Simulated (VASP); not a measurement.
## Vibrations of GaP at several levels of theory

Aim: the vibrations of GaP at the zone centre, at several levels of theory. The starting structure is a measured crystal structure from the Crystallography Open Database.

Method: Kohn-Sham DFT with plane waves and PAW; LDA, PBEsol, PBE, PBEsol + D3(BJ), r2SCAN, r2SCAN + rVV10 and HSE06, in VASP 6.6.1.

### Step 1. The structure

The structure is cubic, space group F-43m (No. 216). Conventional cell: a = 5.451 Å, b = 5.451 Å, c = 5.451 Å, α = 90.00°, β = 90.00°, γ = 90.00°. Nearest to Ga lie 4 P at 2.36 Å. Nearest to P lie 4 Ga at 2.36 Å. Farther neighbours are not listed.

Structure file:

```cif
data_structure
_symmetry_space_group_name_H-M 'P 1'
_symmetry_Int_Tables_number 1
_cell_length_a 3.8541
_cell_length_b 3.8541
_cell_length_c 3.8541
_cell_angle_alpha 60.000
_cell_angle_beta 60.000
_cell_angle_gamma 60.000
_cell_volume 40.48
loop_
_atom_site_label
_atom_site_type_symbol
_atom_site_fract_x
_atom_site_fract_y
_atom_site_fract_z
_atom_site_occupancy
Ga1 Ga 0.00000 0.00000 0.00000 1
P2 P 0.75000 0.75000 0.75000 1
```

### Step 2. Modes with LDA

LDA, the lowest rung, knows the local density alone. The cell comes from a relaxation at this level, not shown (39.20 Å³).

Input file INCAR:

```
SYSTEM = GaP
PREC = Accurate
ENCUT = 450
EDIFF = 1E-08
NELM = 100
ISMEAR = 0
SIGMA = 0.03
LREAL = .FALSE.
ALGO = Normal
GGA = CA
NBANDS = 15
LORBIT = 11
LWAVE = .FALSE.
LCHARG = .FALSE.
KPAR = 4
IBRION = 8
LEPSILON = .TRUE.
ISIF = 2
```

Input file POSCAR:

```
GaP
1.0
    0.0000000000      2.6962180289      2.6962180289
    2.6962180289      0.0000000000      2.6962180289
    2.6962180289      2.6962180289      0.0000000000
Ga P
1 1
Direct
    0.0000000000      0.0000000000      0.0000000000
    0.7500000000      0.7500000000      0.7500000000
```

Input file KPOINTS:

```
Automatic mesh
0
Gamma
10 10 10
0 0 0
```

The projector-augmented-wave data sets are Ga_d and P (LDA family, release 64).

Started as:

```console
mpirun -np 4 vasp_std
```

Output:

```text
[banner, memory and clock lines left out]
running    4 mpi-ranks, on    1 nodes
 distrk:  each k-point on    1 cores,    4 groups
 distr:  one band on    1 cores,    1 groups

 POSCAR found type information on POSCAR GaP
 POSCAR found :  2 types and       2 ions
 LDA part: xc-table for (Slater(with rela. corr.)+CA(PZ))
 , standard interpolation
 POSCAR, INCAR and KPOINTS ok, starting setup
 FFT: planning ... GRIDC
 FFT: planning ... GRID_SOFT
 FFT: planning ... GRID
 WAVECAR not read
 entering main loop
       N       E                     dE             d eps       ncg     rms          rms(c)
DAV:   1     0.768714154945E+02    0.76871E+02   -0.85155E+03  1434   0.160E+03
DAV:   2    -0.464962906734E+01   -0.81521E+02   -0.77774E+02  1599   0.308E+02
DAV:   3    -0.106901285056E+02   -0.60405E+01   -0.60196E+01  1795   0.682E+01
DAV:   4    -0.107838640549E+02   -0.93736E-01   -0.93715E-01  1758   0.916E+00
DAV:   5    -0.107857474786E+02   -0.18834E-02   -0.18833E-02  1874   0.113E+00    0.449E+00
DAV:   6    -0.105077501396E+02    0.27800E+00   -0.38771E-01  2177   0.113E+01    0.290E+00
DAV:   7    -0.104573080554E+02    0.50442E-01   -0.93154E-02  1815   0.223E+00    0.107E+00
DAV:   8    -0.104526791578E+02    0.46289E-02   -0.12303E-02  1852   0.128E+00    0.211E-01
DAV:   9    -0.104526410281E+02    0.38130E-04   -0.10422E-03  2065   0.420E-01    0.628E-02
DAV:  10    -0.104526382664E+02    0.27617E-05   -0.52484E-05  2202   0.895E-02    0.247E-02
DAV:  11    -0.104526443693E+02   -0.61029E-05   -0.88676E-06  1789   0.440E-02    0.753E-03
DAV:  12    -0.104526441649E+02    0.20434E-06   -0.50886E-07  1873   0.783E-03    0.505E-03
DAV:  13    -0.104526441413E+02    0.23588E-07   -0.20284E-07  1831   0.456E-03    0.915E-04
DAV:  14    -0.104526441405E+02    0.87948E-09   -0.93783E-09  1256   0.119E-03
   1 F= -.10452644E+02 E0= -.10452644E+02  d E =-.704077E-24
 Linear response reoptimize wavefunctions to high precision
DAV:   1    -0.104526441406E+02   -0.10368E-09   -0.18735E-09  1442   0.418E-04
DAV:   2    -0.104526441406E+02   -0.22737E-10   -0.23834E-10   992   0.145E-04
 Linear response G [H, r] |phi>, progress :
  Direction:   1
       N       E                     dE             d eps       ncg     rms
RMM:   1    -0.407186344476E+02   -0.40719E+02    0.16417E+02  1633   0.239E+02
RMM:   2    -0.495005955921E+02   -0.87820E+01   -0.16947E+01  2934   0.351E+01
RMM:   3    -0.506557794293E+02   -0.11552E+01   -0.60917E-01  2916   0.863E+00
RMM:   4    -0.508643015911E+02   -0.20852E+00   -0.58436E-01  3053   0.234E+00
RMM:   5    -0.508112516036E+02    0.53050E-01    0.85175E-02  3046   0.603E-01
RMM:   6    -0.508202213248E+02   -0.89697E-02    0.50065E-03  3090   0.201E-01
RMM:   7    -0.508197459144E+02    0.47541E-03    0.10706E-02  3114   0.722E-02
RMM:   8    -0.508209047555E+02   -0.11588E-02   -0.71226E-04  3161   0.295E-02
RMM:   9    -0.508208677844E+02    0.36971E-04   -0.31063E-04  3157   0.132E-02
RMM:  10    -0.508208373901E+02    0.30394E-04   -0.10627E-06  3103   0.694E-03
RMM:  11    -0.508208373903E+02   -0.17010E-09    0.23854E-07  2759   0.435E-03
RMM:  12    -0.508208403047E+02   -0.29144E-05   -0.29052E-05  2369   0.313E-03
RMM:  13    -0.508208401337E+02    0.17097E-06   -0.26635E-05  1988   0.265E-03
RMM:  14    -0.508208390492E+02    0.10845E-05   -0.16025E-05  1772   0.240E-03
RMM:  15    -0.508208399632E+02   -0.91394E-06   -0.25182E-05  1649   0.228E-03
RMM:  16    -0.508208404830E+02   -0.51989E-06   -0.30282E-05  1607   0.221E-03
RMM:  17    -0.508208390478E+02    0.14353E-05   -0.15423E-05  1578   0.226E-03
 Linear response G [H, r] |phi>, progress :
  Direction:   2
       N       E                     dE             d eps       ncg     rms
RMM:   1    -0.398621368984E+02   -0.39862E+02    0.13753E+02  1650   0.239E+02
RMM:   2    -0.507437670190E+02   -0.10882E+02   -0.11359E+01  2924   0.342E+01
RMM:   3    -0.524346030886E+02   -0.16908E+01   -0.62338E-01  2871   0.850E+00
RMM:   4    -0.526478385342E+02   -0.21324E+00   -0.59101E-01  3040   0.233E+00
RMM:   5    -0.525958429795E+02    0.51996E-01    0.84522E-02  3018   0.582E-01
RMM:   6    -0.526047773417E+02   -0.89344E-02    0.52462E-03  3070   0.192E-01
RMM:   7    -0.526043165690E+02    0.46077E-03    0.10708E-02  3114   0.696E-02
RMM:   8    -0.526054730029E+02   -0.11564E-02   -0.68290E-04  3146   0.284E-02
RMM:   9    -0.526054377599E+02    0.35243E-04   -0.30245E-04  3127   0.123E-02
RMM:  10    -0.526054074006E+02    0.30359E-04    0.77793E-06  3098   0.651E-03
RMM:  11    -0.526054067764E+02    0.62415E-06    0.15240E-05  2762   0.375E-03
RMM:  12    -0.526054097738E+02   -0.29974E-05   -0.14319E-05  2418   0.269E-03
RMM:  13    -0.526054097770E+02   -0.31775E-08   -0.14316E-05  1978   0.204E-03
RMM:  14    -0.526054101173E+02   -0.34033E-06   -0.17680E-05  1750   0.188E-03
RMM:  15    -0.526054100649E+02    0.52390E-07   -0.17139E-05  1608   0.172E-03
RMM:  16    -0.526054097006E+02    0.36435E-06   -0.13537E-05  1562   0.177E-03
RMM:  17    -0.526054101114E+02   -0.41085E-06   -0.17595E-05  1526   0.166E-03
RMM:  18    -0.526054099755E+02    0.13593E-06   -0.17631E-05  1459   0.171E-03
 Linear response G [H, r] |phi>, progress :
  Direction:   3
       N       E                     dE             d eps       ncg     rms
[...]
RMM:  13    -0.112960237375E+01    0.50719E-06    0.44378E-08  4696   0.115E-04    0.650E-06
 change of polarisation eV/A/(eV/A) component  1 :     2.142     0.671     0.359
 dielectric tensor                  component  1 :    10.886     3.096     1.657
 Linear response to external field, progress :
  Direction:   2
       N       E                     dE             d eps       ncg     rms          rms(c)
RMM:   1    -0.122900168056E+00   -0.12290E+00    0.51647E+00  5606   0.840E+00
RMM:   2    -0.114491586662E+01   -0.10220E+01   -0.66793E-02 10170   0.175E+00    0.146E+00
RMM:   3    -0.109956741104E+01    0.45348E-01   -0.30544E-02 10316   0.101E+00    0.839E-01
RMM:   4    -0.111950707764E+01   -0.19940E-01   -0.26108E-02 10451   0.926E-01    0.158E-01
RMM:   5    -0.112616057877E+01   -0.66535E-02   -0.16711E-03 10679   0.267E-01    0.366E-02
RMM:   6    -0.112945358976E+01   -0.32930E-02   -0.16969E-04 10684   0.864E-02    0.268E-02
RMM:   7    -0.112948346814E+01   -0.29878E-04   -0.29693E-05 10647   0.307E-02    0.215E-03
RMM:   8    -0.112963397919E+01   -0.15051E-03   -0.82942E-06 10994   0.993E-03    0.802E-04
RMM:   9    -0.112960895898E+01    0.25020E-04   -0.40546E-07 10903   0.382E-03    0.296E-04
RMM:  10    -0.112960750737E+01    0.14516E-05   -0.54549E-07 10803   0.146E-03    0.100E-04
RMM:  11    -0.112960446895E+01    0.30384E-05    0.22052E-07 10423   0.636E-04    0.740E-05
RMM:  12    -0.112960329111E+01    0.11778E-05    0.32695E-08  8298   0.257E-04    0.235E-05
RMM:  13    -0.112960299809E+01    0.29302E-06    0.20395E-07  4760   0.116E-04    0.599E-06
 change of polarisation eV/A/(eV/A) component  2 :     0.617     2.142     0.351
 dielectric tensor                  component  2 :     2.846    10.886     1.622
 Linear response to external field, progress :
  Direction:   3
       N       E                     dE             d eps       ncg     rms          rms(c)
RMM:   1    -0.124275910544E+00   -0.12428E+00    0.51509E+00  5602   0.840E+00
RMM:   2    -0.114492899867E+01   -0.10207E+01   -0.66980E-02 10170   0.175E+00    0.146E+00
RMM:   3    -0.109956409394E+01    0.45365E-01   -0.30640E-02 10316   0.101E+00    0.839E-01
RMM:   4    -0.111950601364E+01   -0.19942E-01   -0.26141E-02 10458   0.927E-01    0.158E-01
RMM:   5    -0.112615312930E+01   -0.66471E-02   -0.16643E-03 10682   0.267E-01    0.366E-02
RMM:   6    -0.112945557711E+01   -0.33024E-02   -0.16676E-04 10682   0.863E-02    0.268E-02
RMM:   7    -0.112948455250E+01   -0.28975E-04   -0.27756E-05 10649   0.306E-02    0.214E-03
RMM:   8    -0.112963460804E+01   -0.15006E-03   -0.78430E-06 11013   0.988E-03    0.803E-04
RMM:   9    -0.112960995228E+01    0.24656E-04   -0.86484E-07 10885   0.378E-03    0.297E-04
RMM:  10    -0.112960864684E+01    0.13054E-05   -0.56065E-07 10815   0.145E-03    0.993E-05
RMM:  11    -0.112960571932E+01    0.29275E-05    0.28133E-08 10413   0.632E-04    0.746E-05
RMM:  12    -0.112960441088E+01    0.13084E-05   -0.11552E-07  8382   0.256E-04    0.231E-05
RMM:  13    -0.112960398953E+01    0.42135E-06    0.46137E-08  4728   0.115E-04    0.597E-06
 change of polarisation eV/A/(eV/A) component  3 :     0.507     0.523     2.142
 dielectric tensor                  component  3 :     2.339     2.413    10.886
 Linear response DOF=           2
 Linear response progress:
  Degree of freedom:   1/  2
       N       E                     dE             d eps       ncg     rms          rms(c)
RMM:   1    -0.167197587388E+00   -0.16720E+00    0.11556E-01  6453   0.864E+00
RMM:   2    -0.165194133351E+00    0.20035E-02   -0.27152E-02  9841   0.141E+00    0.565E-02
RMM:   3    -0.165477514616E+00   -0.28338E-03   -0.36707E-03 10351   0.403E-01    0.428E-02
RMM:   4    -0.165332748890E+00    0.14477E-03   -0.83286E-04 10799   0.136E-01    0.126E-02
RMM:   5    -0.165311810232E+00    0.20939E-04   -0.11464E-04 10950   0.363E-02    0.396E-03
RMM:   6    -0.165311181145E+00    0.62909E-06   -0.55247E-05 10628   0.129E-02    0.930E-04
RMM:   7    -0.165309255983E+00    0.19252E-05   -0.22342E-05 10740   0.524E-03    0.127E-04
RMM:   8    -0.165306992032E+00    0.22640E-05   -0.11536E-05 10774   0.223E-03    0.481E-05
RMM:   9    -0.165306127365E+00    0.86467E-06   -0.59030E-06 10801   0.939E-04    0.273E-05
RMM:  10    -0.165305664397E+00    0.46297E-06   -0.18577E-06 10947   0.432E-04    0.836E-06
RMM:  11    -0.165305559128E+00    0.10527E-06   -0.10571E-06 10862   0.205E-04    0.470E-06
RMM:  12    -0.165305484842E+00    0.74286E-07   -0.10069E-06 10967   0.105E-04    0.200E-06
RMM:  13    -0.165305408581E+00    0.76261E-07   -0.53571E-07 10803   0.570E-05    0.518E-07
RMM:  14    -0.165305402433E+00    0.61484E-08   -0.34424E-07  9782   0.351E-05    0.400E-07
RMM:  15    -0.165305412229E+00   -0.97962E-08   -0.18987E-07  9401   0.248E-05    0.106E-07
RMM:  16    -0.165305415401E+00   -0.31724E-08   -0.11174E-07  6727   0.200E-05    0.175E-07
RMM:  17    -0.165305417327E+00   -0.19254E-08   -0.39700E-08  6210   0.178E-05    0.792E-08
 first order change of Fermi-energy   0.57540E-04
 force on displaced ion       1 direction 1 : -10.492   0.000   0.000
 Born effective charge ion    1 direction 1 :   2.058   0.000   0.000
 Linear response progress:
  Degree of freedom:   2/  2
       N       E                     dE             d eps       ncg     rms          rms(c)
RMM:   1    -0.507858037051E-01   -0.50786E-01    0.54704E-03 11755   0.182E+00
RMM:   2    -0.473451728930E-01    0.34406E-02   -0.59192E-03  9300   0.529E-01    0.123E-01
RMM:   3    -0.473839975002E-01   -0.38825E-04   -0.56471E-04 10306   0.173E-01    0.594E-02
RMM:   4    -0.476464185592E-01   -0.26242E-03   -0.12415E-04 10063   0.649E-02    0.115E-02
RMM:   5    -0.476579188829E-01   -0.11500E-04   -0.22342E-05 10792   0.220E-02    0.703E-03
RMM:   6    -0.476397678272E-01    0.18151E-04   -0.24734E-06 10097   0.776E-03    0.395E-03
RMM:   7    -0.476398768809E-01   -0.10905E-06    0.48331E-07 10673   0.294E-03    0.740E-04
RMM:   8    -0.476378445567E-01    0.20323E-05    0.22786E-07 10353   0.967E-04    0.137E-04
RMM:   9    -0.476375632505E-01    0.28131E-06    0.10734E-07 10698   0.293E-04    0.168E-05
RMM:  10    -0.476375577238E-01    0.55267E-08    0.74129E-08 10386   0.104E-04    0.427E-06
 first order change of Fermi-energy   0.70789E-04
 force on displaced ion       2 direction 1 : -10.482   0.000   0.000
 Born effective charge ion    2 direction 1 :  -2.099   0.000   0.000
 Born effective charges drift removed
 Linear response finished
```

The job ended after 2.9 min (4 MPI ranks of Intel Xeon Platinum 8259CL at 2.50GHz (Skylake/Cascade Lake), shared host; peak memory 1.3 GiB; 11 min of CPU time).

The logs omit lines about the potential files and the build; timing stands in the text.

From OUTCAR (step 2):

```text
ion  position               nearest neighbor table
   1  0.000  0.000  0.000-   2 2.33   2 2.33   2 2.33   2 2.33
   2  0.750  0.750  0.750-   1 2.33   1 2.33   1 2.33   1 2.33

  LATTYP: Found a face centered cubic cell.
 ALAT       =     5.3924360578

 Subroutine GETGRP returns: Found 24 space group operations
 (whereof 24 operations were pure point group operations)

The static configuration has the point symmetry T_d .

 Found     47 irreducible k-points:

   k-points           NKPTS =     47   k-points in BZ     NKDIM =     47   number of bands    NBANDS=     15

   dimension x,y,z NGX =    28 NGY =   28 NGZ =   28
   dimension x,y,z NGXF=    56 NGYF=   56 NGZF=   56

   ENCUT  =  450.0 eV  33.07 Ry    5.75 a.u.   6.60  6.60  6.60*2*pi/ulx,y,z

   NELECT =      18.0000    total number of electrons

 k-points in reciprocal lattice and weights: Automatic mesh
   0.00000000  0.00000000  0.00000000       0.001
   0.10000000  0.00000000  0.00000000       0.008
   0.20000000  0.00000000  0.00000000       0.008
   0.30000000  0.00000000  0.00000000       0.008
   0.40000000  0.00000000  0.00000000       0.008
   0.50000000  0.00000000  0.00000000       0.004
   0.10000000  0.10000000  0.00000000       0.006
   0.20000000  0.10000000  0.00000000       0.024
   0.30000000  0.10000000  0.00000000       0.024
[...]
-0.30000000  0.40000000  0.20000000       0.024
  -0.30000000  0.50000000  0.20000000       0.012

 average (electrostatic) potential at core
       1 -66.2676       2 -84.3164

  Total       -0.0052179     -0.0052179     -0.0052179      0.0000000      0.0000000     -0.0000000
  in kB       -0.2132605     -0.2132605     -0.2132605      0.0000000      0.0000000     -0.0000000
  external PRESSURE =      -0.2132605 kB  Pullay stress =       0.0000000 kB

  energy-cutoff  :      450.00
  volume of cell :       39.20
      direct lattice vectors                 reciprocal lattice vectors
     0.000000000  2.696218029  2.696218029    -0.185444943  0.185444943  0.185444943
     2.696218029  0.000000000  2.696218029     0.185444943 -0.185444943  0.185444943
     2.696218029  2.696218029  0.000000000     0.185444943  0.185444943 -0.185444943

 POSITION                                       TOTAL-FORCE (eV/Angst)
 -----------------------------------------------------------------------------------
      0.00000      0.00000      0.00000         0.000000      0.000000      0.000000
      4.04433      4.04433      4.04433        -0.000000     -0.000000     -0.000000
 -----------------------------------------------------------------------------------
    total drift:                               -0.000000     -0.000000     -0.000000

 MACROSCOPIC STATIC DIELECTRIC TENSOR (including local field effects in DFT)
 ------------------------------------------------------
          10.886034     0.000000     0.000000
           0.000000    10.886034    -0.000000
           0.000000    -0.000000    10.886034
 ------------------------------------------------------

 PIEZOELECTRIC TENSOR (including local field effects)  for field in x, y, z        (C/m^2)
          XX          YY          ZZ          XY          YZ          ZX
  --------------------------------------------------------------------------------
  x     0.00000    -0.00000     0.00000     0.00000     0.77648     0.00000
  y    -0.00000    -0.00000     0.00000    -0.00000     0.00000     0.77648
  z     0.00000     0.00000     0.00000     0.77648    -0.00000     0.00000

 BORN EFFECTIVE CHARGES (including local field effects) (in |e|, cummulative output)
 ---------------------------------------------------------------------------------
 ion    1
    1     2.08114     0.00000     0.00000
    2     0.00000     2.08114    -0.00000
    3     0.00000     0.00000     2.08114
 ion    2
    1    -2.08114     0.00000    -0.00000
    2    -0.00000    -2.08114     0.00000
    3     0.00000    -0.00000    -2.08114

 Eigenvectors and eigenvalues of the dynamical matrix
 ----------------------------------------------------

   1 f  =   10.931023 THz    68.681643 2PiTHz  364.619679 cm-1    45.207058 meV
             X         Y         Z           dx          dy          dz
      0.000000  0.000000  0.000000     0.000000    0.554803    0.000000
      4.044327  4.044327  4.044327     0.000000   -0.831982    0.000000

   2 f  =   10.931023 THz    68.681643 2PiTHz  364.619679 cm-1    45.207058 meV
             X         Y         Z           dx          dy          dz
      0.000000  0.000000  0.000000    -0.554803    0.000000    0.000000
      4.044327  4.044327  4.044327     0.831982    0.000000    0.000000

   3 f  =   10.931023 THz    68.681643 2PiTHz  364.619679 cm-1    45.207058 meV
             X         Y         Z           dx          dy          dz
      0.000000  0.000000  0.000000     0.000000    0.000000   -0.554803
      4.044327  4.044327  4.044327     0.000000    0.000000    0.831982

   4 f/i=    0.002487 THz     0.015627 2PiTHz    0.082960 cm-1     0.010286 meV
             X         Y         Z           dx          dy          dz
      0.000000  0.000000  0.000000     0.831982    0.000000    0.000000
      4.044327  4.044327  4.044327     0.554803    0.000000    0.000000

   5 f/i=    0.002487 THz     0.015627 2PiTHz    0.082960 cm-1     0.010286 meV
             X         Y         Z           dx          dy          dz
      0.000000  0.000000  0.000000     0.000000   -0.831982    0.000000
      4.044327  4.044327  4.044327     0.000000   -0.554803    0.000000

   6 f/i=    0.002487 THz     0.015627 2PiTHz    0.082960 cm-1     0.010286 meV
             X         Y         Z           dx          dy          dz
      0.000000  0.000000  0.000000     0.000000    0.000000    0.831982
      4.044327  4.044327  4.044327     0.000000    0.000000    0.554803

 MACROSCOPIC STATIC DIELECTRIC TENSOR IONIC CONTRIBUTION
 ------------------------------------------------------
           1.906393     0.000000     0.000000
           0.000000     1.906393    -0.000000
           0.000000    -0.000000     1.906393
 ------------------------------------------------------

 ELASTIC MODULI CONTR FROM IONIC RELAXATION (kBar)
 Direction    XX          YY          ZZ          XY          YZ          ZX
 --------------------------------------------------------------------------------
 XX          -0.0000      0.0000      0.0000     -0.0000      0.0000      0.0000
 YY           0.0000     -0.0000      0.0000     -0.0000     -0.0000     -0.0000
 ZZ           0.0000      0.0000     -0.0000      0.0000     -0.0000      0.0000
 XY          -0.0000     -0.0000      0.0000   -231.5630      0.0000      0.0000
 YZ           0.0000     -0.0000     -0.0000      0.0000   -231.5630      0.0000
 ZX           0.0000     -0.0000      0.0000      0.0000      0.0000   -231.5630
 --------------------------------------------------------------------------------

 PIEZOELECTRIC TENSOR IONIC CONTR  for field in x, y, z        (C/m^2)
          XX          YY          ZZ          XY          YZ          ZX
  --------------------------------------------------------------------------------
  x     0.00000    -0.00000    -0.00000    -0.00000    -0.62519     0.00000
  y     0.00000    -0.00000     0.00000     0.00000    -0.00000    -0.62519
  z    -0.00000    -0.00000     0.00000    -0.62519     0.00000     0.00000
```

Energies printed during the response cycles are not total energies of the cell.

LDA: the zone-centre mode is T2 364.6 cm⁻¹.

### Going back: too coarse a k mesh for the dielectric tensor

The dielectric tensor of the phonon run in step 2 comes from a 10×10×10 mesh. It converges far more slowly with the k mesh than the energy does, because the transitions with the least energy weigh most and often lie in a small part of the zone. VASP doesn't warn of that, so only denser meshes can show it.

The rerun has a denser mesh (without the modes, to save time). Changes to INCAR:

```diff
-KPAR = 4
+KPAR = 16
-IBRION = 8
```

KPOINTS:

```
Automatic mesh
0
Gamma
20 20 20
0 0 0
```

KPAR shares the k points among the ranks. Before and after:

| run | k mesh | ε∞ xx | Born charge xx of the first Ga (e) | Born charge xx of the first P (e) | wall time |
| --- | --- | --- | --- | --- | --- |
| first run | 10×10×10 | 10.886 | 2.081 | -2.081 | 2.9 min |
| the same again | 10×10×10 | 10.886 | 2.081 | -2.081 | 85 s |
| test | 15×15×15 | 10.600 | 2.065 | -2.065 | 2.1 min |
| rerun | 20×20×20 | 10.577 | 2.063 | -2.063 | 4.3 min |

The last step of the series changes these results by at most 0.024 in ε∞ and 0.002 e, which is about how well the rerun is converged in this setting. The first run was on 4 MPI ranks of Intel Xeon Platinum 8259CL at 2.50GHz (Skylake/Cascade Lake), shared host. The new runs used another build of VASP 6.6.1, on 16 MPI ranks of AMD EPYC (Zen 3) in a virtual machine, shared host.

ε∞ xx goes from 10.886 to 10.577 (-2.8 %). These values supersede the first ones. Other numbers and conclusions above still rest on the first settings, and may be off too.

(Part 1 of 3 ends here.)

[Lines on the potential files, build, host, timing and source positions are cut from VASP's logs without a mark.]

[Logs are printed without paths, hosts, clocks, repeated set-up lines and the standing remarks that a program may print on its own settings, such as how far it seeks lower states.]

[Hosts, paths, dates, database ids (printed as entryN), source tags and the programs' standing remarks are cut or masked in the printed files.]
